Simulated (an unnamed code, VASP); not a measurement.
**W2N in two plane-wave programs**

Wanted: the spread between two codes on one cell, functional and k mesh. The cell is taken from a series of runs on this material, whose earlier steps may have relaxed, scaled, displaced or heated it; both programs get it as it stands.

Calculated with the unnamed code; plane waves, with VASP 6.6.1 beside it; PBE.

## 1. Starting point

The cell holds 3 atoms: 1 N and 2 W. Cell: a = 2.891 Å, b = 2.891 Å, c = 29.624 Å, α = 90.0°, β = 90.0°, γ = 120.0°. Vacuum lies along c.

## 2. VASP: zone-centre phonons, PBE

Second derivatives magnify differences that forces hide, and they need a tight electronic threshold.

Lines of VASP's logs that name or quote its potential files are left out.

INCAR

```
SYSTEM = W2N
PREC = Accurate
ENCUT = 600
EDIFF = 1E-08
NELM = 120
ISMEAR = 1
SIGMA = 0.2
LREAL = .FALSE.
ALGO = Normal
GGA = PE
NBANDS = 14
LASPH = .TRUE.
LORBIT = 11
LWAVE = .FALSE.
LCHARG = .FALSE.
ISIF = 2
LDIPOL = .TRUE.
IDIPOL = 3
DIPOL = 0.5 0.5 0.338
LVHAR = .TRUE.
IBRION = 8
GGA_COMPAT = .FALSE.
NELMDL = -8
KPAR = 2
```

POSCAR

```
W2N
1.0
    2.8908605693      0.0000000000      0.0000000000
   -1.4454302846      2.5035586918      0.0000000000
    0.0000000000      0.0000000000     29.6237063742
N W
1 2
Direct
    0.0000000000      0.0000000000      0.3375674831
    0.3333333333      0.6666666667      0.3833650572
    0.6666666667      0.3333333333      0.2917699090
```

KPOINTS

```
Automatic mesh
0
Gamma
18 18 1
0 0 0
```

The projector-augmented-wave data sets are N and W (PBE family, release 64).

Launch:

```
$ mpirun -np 2 vasp_std
```

Numbers of over 12 decimals in the logs are rounded to 6 here.

Log:

```text
[banner, memory and clock lines left out]
running    2 mpi-ranks, on    1 nodes
 distrk:  each k-point on    1 cores,    2 groups
 distr:  one band on    1 cores,    1 groups

 POSCAR found type information on POSCAR N W
 POSCAR found :  2 types and       3 ions
 LDA part: xc-table for (Slater+PW92), standard interpolation
 POSCAR, INCAR and KPOINTS ok, starting setup
 FFT: planning ... GRIDC
 FFT: planning ... GRID_SOFT
 FFT: planning ... GRID
 WAVECAR not read
 entering main loop
       N       E                     dE             d eps       ncg     rms          rms(c)
DAV:   1     0.125285376831E+03    0.12529E+03   -0.57994E+03  1036   0.942E+02
DAV:   2    -0.170554972988E+02   -0.14234E+03   -0.13492E+03  1824   0.192E+02
DAV:   3    -0.343924310341E+02   -0.17337E+02   -0.16918E+02  1462   0.818E+01
DAV:   4    -0.350524543735E+02   -0.66002E+00   -0.64007E+00  1476   0.181E+01
DAV:   5    -0.350780208131E+02   -0.25566E-01   -0.24949E-01  1504   0.266E+00
DAV:   6    -0.350789835775E+02   -0.96276E-03   -0.96269E-03  1586   0.429E-01
DAV:   7    -0.350790005294E+02   -0.16952E-04   -0.16953E-04  1464   0.457E-02
DAV:   8    -0.350790015157E+02   -0.98627E-06   -0.98641E-06  1610   0.637E-03    0.317E+01
DAV:   9    -0.317697174539E+02    0.33093E+01   -0.16534E+01  1494   0.288E+01    0.121E+01
DAV:  10    -0.314019405327E+02    0.36778E+00   -0.27628E+00  1370   0.130E+01    0.724E+00
DAV:  11    -0.313012344590E+02    0.10071E+00   -0.54049E-01  1462   0.588E+00    0.967E-01
DAV:  12    -0.312917117383E+02    0.95227E-02   -0.49050E-02  1326   0.166E+00    0.614E-01
DAV:  13    -0.312911270152E+02    0.58472E-03   -0.47674E-03  1448   0.482E-01    0.797E-02
DAV:  14    -0.312910041290E+02    0.12289E-03   -0.43926E-04  1322   0.160E-01    0.310E-02
[...]
DAV:  22    -0.312910895986E+02   -0.44016E-05   -0.14758E-07  1140   0.921E-04    0.233E-04
DAV:  23    -0.312910923937E+02   -0.27951E-05   -0.76386E-08  1094   0.849E-04    0.134E-04
DAV:  24    -0.312910937071E+02   -0.13134E-05   -0.38103E-08  1026   0.529E-04    0.307E-04
DAV:  25    -0.312910941406E+02   -0.43347E-06   -0.76480E-09   954   0.324E-04    0.369E-05
DAV:  26    -0.312910942689E+02   -0.12833E-06   -0.12528E-09   710   0.171E-04    0.241E-05
DAV:  27    -0.312910943463E+02   -0.77384E-07   -0.12951E-09   742   0.108E-04    0.611E-05
DAV:  28    -0.312910943672E+02   -0.20878E-07   -0.25816E-10   626   0.682E-05    0.418E-06
DAV:  29    -0.312910943725E+02   -0.53633E-08   -0.40636E-11   590   0.324E-05
   1 F= -.31291094E+02 E0= -.31292376E+02  d E =0.384393E-02
 Linear response reoptimize wavefunctions to high precision
DAV:   1    -0.312910943756E+02   -0.30337E-08   -0.46135E-12   830   0.209E-05
DAV:   2    -0.312910943756E+02   -0.12733E-10    0.21491E-11   590   0.797E-06
 Linear response DOF=           4
 Linear response progress:
  Degree of freedom:   1/  4
       N       E                     dE             d eps       ncg     rms          rms(c)
RMM:   1    -0.223183738847E+00   -0.22318E+00    0.24025E-01  5841   0.323E+00
RMM:   2    -0.226739751649E+00   -0.35560E-02   -0.10105E-02  4154   0.711E-01    0.272E-01
RMM:   3    -0.227870614058E+00   -0.11309E-02   -0.14125E-03  4296   0.214E-01    0.150E-01
RMM:   4    -0.229519498257E+00   -0.16489E-02   -0.60422E-04  3898   0.158E-01    0.261E-02
RMM:   5    -0.229433539372E+00    0.85959E-04   -0.42510E-05  4619   0.427E-02    0.488E-03
RMM:   6    -0.229387551233E+00    0.45988E-04   -0.30132E-06  4694   0.902E-03    0.109E-03
RMM:   7    -0.229374058979E+00    0.13492E-04   -0.17818E-07  4796   0.190E-03    0.530E-04
RMM:   8    -0.229373443627E+00    0.61535E-06   -0.30476E-07  4875   0.559E-04    0.121E-04
RMM:   9    -0.229373695425E+00   -0.25180E-06   -0.40458E-08  4943   0.188E-04    0.498E-05
RMM:  10    -0.229373611336E+00    0.84090E-07   -0.64107E-08  4888   0.628E-05    0.153E-05
RMM:  11    -0.229373571763E+00    0.39573E-07   -0.24314E-08  4714   0.315E-05    0.603E-06
RMM:  12    -0.229373638625E+00   -0.66862E-07   -0.12531E-08  4804   0.152E-05    0.186E-06
RMM:  13    -0.229373645674E+00   -0.70486E-08   -0.81055E-09  4835   0.740E-06    0.117E-06
 first order change of Fermi-energy  -0.16205E-01
 force on displaced ion       1 direction 1 :  -2.604   0.000   0.000
 Linear response progress:
  Degree of freedom:   2/  4
       N       E                     dE             d eps       ncg     rms          rms(c)
RMM:   1    -0.278955068150E+00   -0.27896E+00    0.15032E-01  2681   0.350E+00
RMM:   2    -0.282849311766E+00   -0.38942E-02   -0.13666E-02  1632   0.888E-01    0.882E-01
RMM:   3    -0.456788261825E+00   -0.17394E+00   -0.20345E-01  2262   0.170E+00    0.208E+00
RMM:   4    -0.264772459002E+00    0.19202E+00   -0.11945E-01  2116   0.142E+00    0.391E-01
RMM:   5    -0.265874373990E+00   -0.11019E-02   -0.31363E-03  1730   0.292E-01    0.147E-01
RMM:   6    -0.265552630058E+00    0.32174E-03   -0.33379E-04  1594   0.106E-01    0.166E-02
RMM:   7    -0.265428715626E+00    0.12391E-03   -0.37843E-05  1809   0.238E-02    0.686E-03
RMM:   8    -0.265411843161E+00    0.16872E-04   -0.86119E-06  1793   0.818E-03    0.368E-03
RMM:   9    -0.265430294041E+00   -0.18451E-04   -0.29097E-07  1888   0.377E-03    0.128E-03
RMM:  10    -0.265452408517E+00   -0.22114E-04   -0.29855E-07  1796   0.299E-03    0.641E-04
RMM:  11    -0.265460738512E+00   -0.83300E-05    0.21064E-06  1886   0.194E-03    0.344E-04
RMM:  12    -0.265461801411E+00   -0.10629E-05   -0.42848E-07  1905   0.128E-03    0.190E-04
RMM:  13    -0.265460072385E+00    0.17290E-05    0.11363E-07  1926   0.957E-04    0.139E-04
RMM:  14    -0.265458227100E+00    0.18453E-05   -0.18405E-07  1883   0.517E-04    0.715E-05
RMM:  15    -0.265456622159E+00    0.16049E-05    0.88170E-08  1893   0.352E-04    0.365E-05
RMM:  16    -0.265455905476E+00    0.71668E-06   -0.45690E-08  1860   0.168E-04    0.269E-05
RMM:  17    -0.265455488946E+00    0.41653E-06    0.31830E-08  1851   0.935E-05    0.656E-06
RMM:  18    -0.265455447707E+00    0.41239E-07   -0.83493E-08  1891   0.290E-05    0.481E-06
RMM:  19    -0.265455480719E+00   -0.33011E-07   -0.26389E-08  1794   0.410E-05    0.763E-06
RMM:  20    -0.265455543131E+00   -0.62412E-07   -0.24343E-08  1792   0.103E-05    0.482E-06
RMM:  21    -0.265455664214E+00   -0.12108E-06    0.60508E-10  1611   0.109E-05    0.253E-06
RMM:  22    -0.265455768188E+00   -0.10397E-06    0.46653E-09  1710   0.746E-06    0.990E-07
RMM:  23    -0.265455796837E+00   -0.28649E-07    0.61193E-10  1673   0.419E-06    0.455E-07
RMM:  24    -0.265455803087E+00   -0.62498E-08   -0.11204E-09  1205   0.270E-06    0.183E-07
 first order change of Fermi-energy   0.10693E-01
 force on displaced ion       1 direction 3 :  -0.000  -0.000 -16.644
 Linear response progress:
  Degree of freedom:   3/  4
       N       E                     dE             d eps       ncg     rms          rms(c)
RMM:   1    -0.110353501379E+00   -0.11035E+00   -0.98628E-02  7845   0.201E+00
RMM:   2    -0.107926018362E+00    0.24275E-02   -0.49144E-03  7066   0.442E-01    0.204E-01
RMM:   3    -0.107001960691E+00    0.92406E-03   -0.75958E-04  7669   0.134E-01    0.121E-01
RMM:   4    -0.106454510115E+00    0.54745E-03   -0.59151E-04  7395   0.146E-01    0.172E-02
RMM:   5    -0.106483341054E+00   -0.28831E-04   -0.44729E-05  8504   0.242E-02    0.142E-02
RMM:   6    -0.106478199084E+00    0.51420E-05   -0.81807E-06  8089   0.122E-02    0.435E-03
RMM:   7    -0.106480903077E+00   -0.27040E-05   -0.71534E-07  8244   0.402E-03    0.940E-04
RMM:   8    -0.106480006224E+00    0.89685E-06   -0.70608E-08  9079   0.133E-03    0.264E-04
RMM:   9    -0.106479562427E+00    0.44380E-06    0.15843E-07  8915   0.357E-04    0.887E-05
RMM:  10    -0.106479363739E+00    0.19869E-06    0.48557E-08  8951   0.140E-04    0.186E-05
RMM:  11    -0.106479366275E+00   -0.25360E-08    0.29250E-08  9122   0.452E-05    0.723E-06
 first order change of Fermi-energy   0.15882E-03
 force on displaced ion       2 direction 1 :  -2.878   0.002   0.002
 Linear response progress:
  Degree of freedom:   4/  4
       N       E                     dE             d eps       ncg     rms          rms(c)
RMM:   1    -0.179413874069E+00   -0.17941E+00   -0.42966E-02  2673   0.271E+00
RMM:   2    -0.173259132253E+00    0.61547E-02   -0.11851E-02  1645   0.962E-01    0.844E-01
RMM:   3    -0.425982184981E+00   -0.25272E+00   -0.29705E-01  2360   0.207E+00    0.263E+00
RMM:   4    -0.146655033878E+00    0.27933E+00   -0.13703E-01  2084   0.151E+00    0.347E-01
RMM:   5    -0.146280339516E+00    0.37469E-03   -0.48870E-03  1872   0.314E-01    0.818E-02
RMM:   6    -0.146480972771E+00   -0.20063E-03   -0.19183E-04  1720   0.767E-02    0.253E-02
RMM:   7    -0.146573542883E+00   -0.92570E-04   -0.25533E-05  1861   0.256E-02    0.108E-02
RMM:   8    -0.146622444665E+00   -0.48902E-04   -0.79931E-06  1901   0.960E-03    0.456E-03
RMM:   9    -0.146660012489E+00   -0.37568E-04    0.70832E-07  1889   0.458E-03    0.259E-03
RMM:  10    -0.146711583135E+00   -0.51571E-04   -0.26263E-06  1850   0.432E-03    0.105E-03
RMM:  11    -0.146723745263E+00   -0.12162E-04    0.11342E-06  1930   0.262E-03    0.505E-04
RMM:  12    -0.146735274015E+00   -0.11529E-04   -0.67003E-07  1846   0.169E-03    0.267E-04
RMM:  13    -0.146734082944E+00    0.11911E-05   -0.18172E-07  1921   0.117E-03    0.157E-04
RMM:  14    -0.146731348571E+00    0.27344E-05    0.51494E-08  1893   0.812E-04    0.893E-05
RMM:  15    -0.146730375125E+00    0.97345E-06    0.18275E-07  1886   0.366E-04    0.659E-05
RMM:  16    -0.146728924913E+00    0.14502E-05    0.60467E-08  1823   0.251E-04    0.295E-05
RMM:  17    -0.146728526465E+00    0.39845E-06    0.89719E-08  1851   0.113E-04    0.948E-06
RMM:  18    -0.146728382581E+00    0.14388E-06    0.31792E-08  1816   0.651E-05    0.575E-06
RMM:  19    -0.146728395806E+00   -0.13225E-07    0.26810E-08  1859   0.324E-05    0.605E-06
RMM:  20    -0.146728519754E+00   -0.12395E-06    0.16485E-08  1779   0.219E-05    0.632E-06
RMM:  21    -0.146728744998E+00   -0.22524E-06    0.15866E-09  1645   0.144E-05    0.346E-06
RMM:  22    -0.146728885018E+00   -0.14002E-06    0.68805E-10  1749   0.769E-06    0.179E-06
RMM:  23    -0.146728963237E+00   -0.78218E-07    0.31060E-09  1679   0.589E-06    0.483E-07
RMM:  24    -0.146728972130E+00   -0.88939E-08    0.18579E-09  1377   0.285E-06    0.332E-07
 first order change of Fermi-energy  -0.39064E+00
 force on displaced ion       2 direction 3 :   0.000   0.000 -13.090
 Linear response finished
```

OUTCAR, selected parts (step 2):

```text
ion  position               nearest neighbor table
   1  0.000  0.000  0.338-   2 2.15   3 2.15   2 2.15   3 2.15   3 2.15   2 2.15
   2  0.333  0.667  0.383-   1 2.15   1 2.15   1 2.15   3 3.19   3 3.19   3 3.19
   3  0.667  0.333  0.292-   1 2.15   1 2.15   1 2.15   2 3.19   2 3.19   2 3.19

  LATTYP: Found a hexagonal cell.
 ALAT       =     2.8908605693
 C/A-ratio  =    10.2473660227

 Subroutine GETGRP returns: Found 12 space group operations
 (whereof  6 operations were pure point group operations)

The static configuration has the point symmetry C_3v.
 The point group associated with its full space group is D_3d.

 Found     37 irreducible k-points:

   k-points           NKPTS =     37   k-points in BZ     NKDIM =     37   number of bands    NBANDS=     14

   dimension x,y,z NGX =    24 NGY =   24 NGZ =  240
   dimension x,y,z NGXF=    48 NGYF=   48 NGZF=  480

   ENCUT  =  600.0 eV  44.10 Ry    6.64 a.u.   5.77  5.77 59.17*2*pi/ulx,y,z

   NELECT =      17.0000    total number of electrons

 k-points in reciprocal lattice and weights: Automatic mesh
   0.00000000  0.00000000  0.00000000       0.003
   0.05555556 -0.00000000  0.00000000       0.019
   0.11111111 -0.00000000  0.00000000       0.019
   0.16666667 -0.00000000  0.00000000       0.019
   0.22222222  0.00000000  0.00000000       0.019
   0.27777778  0.00000000  0.00000000       0.019
   0.33333333  0.00000000  0.00000000       0.019
   0.38888889 -0.00000000  0.00000000       0.019
   0.44444444  0.00000000  0.00000000       0.019
[...]
0.33333333  0.27777778  0.00000000       0.037
   0.33333333  0.33333333  0.00000000       0.006

 dipolmoment           0.000000      0.000000      0.000000 electrons x Angstroem

 average (electrostatic) potential at core
       1 -73.8417       2 -49.3242       3 -49.3242

  Total       -4.6478087     -4.6478087     -0.1779768     -0.0000000      0.0000000      0.0000000
  in kB      -34.7323771    -34.7323771     -1.3299942     -0.0000000      0.0000000      0.0000000
  external PRESSURE =     -23.5982495 kB  Pullay stress =       0.0000000 kB

  energy-cutoff  :      600.00
  volume of cell :      214.40
      direct lattice vectors                 reciprocal lattice vectors
     2.890860569  0.000000000  0.000000000     0.345917756  0.199715709  0.000000000
    -1.445430285  2.503558692  0.000000000     0.000000000  0.399431419  0.000000000
     0.000000000  0.000000000 29.623706374     0.000000000  0.000000000  0.033756748

 POSITION                                       TOTAL-FORCE (eV/Angst)
 -----------------------------------------------------------------------------------
      0.00000      0.00000     10.00000        -0.000000      0.000000      0.000000
     -0.00000      1.66904     11.35669         0.000000      0.000000     -0.052623
      1.44543      0.83452      8.64331        -0.000000      0.000000      0.052623
 -----------------------------------------------------------------------------------
    total drift:                                0.000000      0.000000     -0.000002

 Eigenvectors and eigenvalues of the dynamical matrix
 ----------------------------------------------------

   1 f  =   17.576607 THz   110.437081 2PiTHz  586.292512 cm-1    72.690974 meV
             X         Y         Z           dx          dy          dz
      0.000000  0.000000 10.000000    -0.000000   -0.000000    0.969846
     -0.000000  1.669039 11.356694    -0.000000   -0.000000   -0.172335
      1.445430  0.834520  8.643306     0.000000    0.000000   -0.172335

   2 f  =    6.868781 THz    43.157826 2PiTHz  229.117882 cm-1    28.406984 meV
             X         Y         Z           dx          dy          dz
      0.000000  0.000000 10.000000     0.773968    0.603767   -0.000000
     -0.000000  1.669039 11.356694    -0.106426   -0.083023    0.000000
      1.445430  0.834520  8.643306    -0.106426   -0.083023   -0.000000

   3 f  =    6.868781 THz    43.157826 2PiTHz  229.117882 cm-1    28.406984 meV
             X         Y         Z           dx          dy          dz
      0.000000  0.000000 10.000000     0.603767   -0.773968    0.000000
     -0.000000  1.669039 11.356694    -0.083023    0.106426    0.000000
      1.445430  0.834520  8.643306    -0.083023    0.106426    0.000000

   4 f  =    4.157583 THz    26.122863 2PiTHz  138.682035 cm-1    17.194373 meV
             X         Y         Z           dx          dy          dz
      0.000000  0.000000 10.000000     0.000000    0.000000   -0.000000
     -0.000000  1.669039 11.356694    -0.000000   -0.000000   -0.707107
      1.445430  0.834520  8.643306     0.000000    0.000000    0.707107

   5 f  =    2.435774 THz    15.304419 2PiTHz   81.248675 cm-1    10.073547 meV
             X         Y         Z           dx          dy          dz
      0.000000  0.000000 10.000000     0.000000    0.000000   -0.000000
     -0.000000  1.669039 11.356694     0.557523    0.434935   -0.000000
      1.445430  0.834520  8.643306    -0.557523   -0.434935    0.000000

   6 f  =    2.435774 THz    15.304419 2PiTHz   81.248675 cm-1    10.073547 meV
             X         Y         Z           dx          dy          dz
      0.000000  0.000000 10.000000     0.000000   -0.000000    0.000000
     -0.000000  1.669039 11.356694     0.434935   -0.557523    0.000000
      1.445430  0.834520  8.643306    -0.434935    0.557523    0.000000

   7 f/i=    0.004426 THz     0.027808 2PiTHz    0.147626 cm-1     0.018303 meV
             X         Y         Z           dx          dy          dz
      0.000000  0.000000 10.000000    -0.176454   -0.072819   -0.000000
     -0.000000  1.669039 11.356694    -0.641617   -0.264780   -0.000000
      1.445430  0.834520  8.643306    -0.641617   -0.264780   -0.000000

   8 f/i=    0.004426 THz     0.027808 2PiTHz    0.147626 cm-1     0.018303 meV
             X         Y         Z           dx          dy          dz
      0.000000  0.000000 10.000000    -0.072819    0.176454    0.000000
     -0.000000  1.669039 11.356694    -0.264780    0.641617    0.000000
      1.445430  0.834520  8.643306    -0.264780    0.641617    0.000000

   9 f/i=    0.940999 THz     5.912469 2PiTHz   31.388336 cm-1     3.891656 meV
             X         Y         Z           dx          dy          dz
      0.000000  0.000000 10.000000    -0.000000    0.000000   -0.243719
     -0.000000  1.669039 11.356694    -0.000000    0.000000   -0.685785
      1.445430  0.834520  8.643306    -0.000000    0.000000   -0.685785

 ELASTIC MODULI CONTR FROM IONIC RELAXATION (kBar)
 Direction    XX          YY          ZZ          XY          YZ          ZX
 --------------------------------------------------------------------------------
 XX        -415.7415   -315.4198   -363.0196     -0.0000     31.4301      0.0000
 YY        -315.4198   -415.7415   -363.0196     -0.0000    -31.4301     -0.0000
 ZZ        -363.0196   -363.0196   -360.4765     -0.0000     -0.0000      0.0000
 XY          -0.0000     -0.0000     -0.0000    -50.1608     -0.0000     65.2506
 YZ          31.4301    -31.4301     -0.0000     -0.0000    -19.6937     -0.0000
 ZX           0.0000     -0.0000      0.0000     65.2506     -0.0000    -84.8798
 --------------------------------------------------------------------------------

 vacuum level on the upper side and lower side of the slab         2.468         2.468
```

This run has no spin polarisation, so a moment on W, if there is one, isn't seen. Its electron count is odd, so without a moment it is a metal by construction. Energies printed during the response cycles are not total energies of the cell. The data set W keeps the semicore shell frozen, which is cheaper and a little less accurate.

## Rerun: the dipole correction in a response run

The input of VASP's phonon run in step 2 combines linear response (IBRION = 8) with the dipole correction (LDIPOL). VASP doesn't warn of that, but in this version the combination can spoil the modes that move atoms along the normal. The modes show it: a free slab can be moved in any direction at no cost, so three of them must be zero, yet only two lie within 10 cm⁻¹ of zero.

The rerun leaves the dipole correction out. Changes to INCAR:

```diff
-LDIPOL = .TRUE.
-IDIPOL = 3
-DIPOL = 0.5 0.5 0.338
-LVHAR = .TRUE.
-KPAR = 2
+KPAR = 8
```

KPAR shares the k points among the ranks. The runs side by side:

| run | LDIPOL |
| --- | --- |
| first run | on |
| rerun | off |
| finite displacements | on |

The modes in cm⁻¹, with imaginary ones negative and each column sorted, so that a row need not be the same vibration throughout:

| no. | first run | rerun | finite displacements |
| --- | --- | --- | --- |
| 1 | -31.4 | -0.3 | -0.3 |
| 2 | -0.1 | -0.2 | -0.3 |
| 3 | -0.1 | -0.2 | 0.0 |
| 4 | 81.2 | 81.2 | 81.2 |
| 5 | 81.2 | 81.2 | 81.2 |
| 6 | 138.7 | 138.5 | 138.5 |
| 7 | 229.1 | 229.1 | 224.9 |
| 8 | 229.1 | 229.1 | 224.9 |
| 9 | 586.3 | 626.5 | 626.7 |

Finite displacements (IBRION = 6) are an independent check, and do work with the dipole correction. Row by row, the rerun and that check differ by at most 4.3 cm⁻¹. Differences are taken before rounding. The first run was on 2 MPI ranks of AMD EPYC 7R43 (Zen 3), shared host. The new runs used another build of VASP 6.6.1, on 8 MPI ranks of AMD EPYC (Zen 3) in a virtual machine, shared host.

Row by row, the first run and the rerun differ most at no. 1 (-31.4 against -0.3 cm⁻¹) and no. 9 (586.3 against 626.5 cm⁻¹). These values supersede the first ones. Other numbers and conclusions above still rest on the first settings, and may be off too.

(Continued in part 2 of 2.)

[Lines on the potential files, build, host, timing and source positions are cut from VASP's logs without a mark.]

[Logs are printed without paths, hosts, clocks, repeated set-up lines and the standing remarks that a program may print on its own settings, such as how far it seeks lower states.]

[Hosts, paths, dates, database ids (printed as entryN), source tags and the programs' standing remarks are cut or masked in the printed files.]

[VASP runs that did not converge can be left out without a line of their own.]
